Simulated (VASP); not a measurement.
Set up this calculation in VASP 6.6.1, as the native input.

```
Task                   : relaxation of cell and atoms
Functional             : PBE
Potentials or basis    : VASP PAW PBE potentials, release 64 (Os, C)
Cutoff                 : 600 eV
k mesh                 : 10 × 10 × 10
Occupations            : gaussian, width 0.1 eV
Spin                   : no spin polarisation
Dipole correction      : no
Further INCAR settings : ALGO = Normal; EDIFF = 1e-06; IBRION = 2; EDIFFG = -0.01; NSW = 100; ISIF = 3
```

The structure of Os4C lies in POSCAR:

```
Os4C
1.0
   -2.6019886126      2.6019886126      2.6019886126
    2.6019886126     -2.6019886126      2.6019886126
    2.6019886126      2.6019886126     -2.6019886126
Os C
4 1
Direct
    0.5000000000      0.5000000000      0.5000000000
    0.0000000000      0.0000000000      0.5000000000
    0.0000000000      0.5000000000      0.0000000000
    0.5000000000      0.0000000000      0.0000000000
    0.0000000000      0.0000000000      0.0000000000
```

The cell was generated, and may not be a known phase.

These files were run (other wordings do the same):

INCAR

```
  PREC = Accurate
  ENCUT = 600
  EDIFF = 1E-6
  ISMEAR = 0
  SIGMA = 0.1
  LREAL = False
  LASPH = True
  NELM = 100
  ALGO = Normal
  ISIF = 3
  LWAVE = False
  LCHARG = False
  GGA = PE
  IBRION = 2
  NSW = 100
  EDIFFG = -0.01
```

KPOINTS

```
Automatic mesh
0
Gamma
  10 10 10
```

Potentials or basis: VASP PAW PBE potentials, release 64 (Os, C).

Run with:

```bash
$ cat potpaw_PBE.64/Os/POTCAR potpaw_PBE.64/C/POTCAR > POTCAR
$ mpirun -np 1 vasp_std > vasp.out
```

Results of the run:

```json
{"Relaxed volume": "14.13 Å³/atom", "Relaxed cell": "a = 4.511 Å, b = 4.511 Å, c = 4.511 Å, α = 109.47°, β = 109.47°, γ = 109.47°", "Space group after relaxing (to 0.1 Å)": "Im-3m (No. 229)", "Energy gained by relaxing": "0.1 meV/atom", "Ionic steps": "3", "Pressure after relaxing": "0.0 GPa"}
```

Caveat: the highest band isn't always empty, so the run may have too few bands.

Wall time 2.4 min on 1 thread of Intel(R) Xeon(R) Platinum 8259CL CPU @ 2.50GHz (Skylake/Cascade Lake) (shared host), peak memory 0.27 GiB.

Refining the calculation:

There is a warning in the output of the VASP run above:

```
Your highest band is occupied at some k-points! Unless you are
performing a calculation for an insulator or semiconductor, without
unoccupied bands, you have included TOO FEW BANDS!! Please increase
the parameter NBANDS in file INCAR to ensure that the highest band
is unoccupied at all k-points. It is always recommended to include
a few unoccupied bands to accelerate the convergence of
molecular-dynamics runs (even for insulators or semiconductors),
since the presence of unoccupied bands improves wavefunction
prediction and helps to suppress 'band-crossings'.
```

With 22 bands the highest one wasn't always empty. A run without an empty band can't tell whether further states should be occupied, and if they should, its results are off.

The run was repeated with this line in the INCAR, all else as before:

```
NBANDS = 31
```

The warning no longer appears.

|  | first run | second run |
| --- | --- | --- |
| relaxed volume per atom (Å³) | 14.13 | 14.13 |
| relaxed length of the first cell vector (Å) | 4.511 | 4.511 |

Here the values hardly move, which could only be known by checking.

Both runs used VASP 6.6.1, the later one in a build with local bug fixes. The second took 104 s on one core of an Intel Xeon 6975P-C, on a shared host.
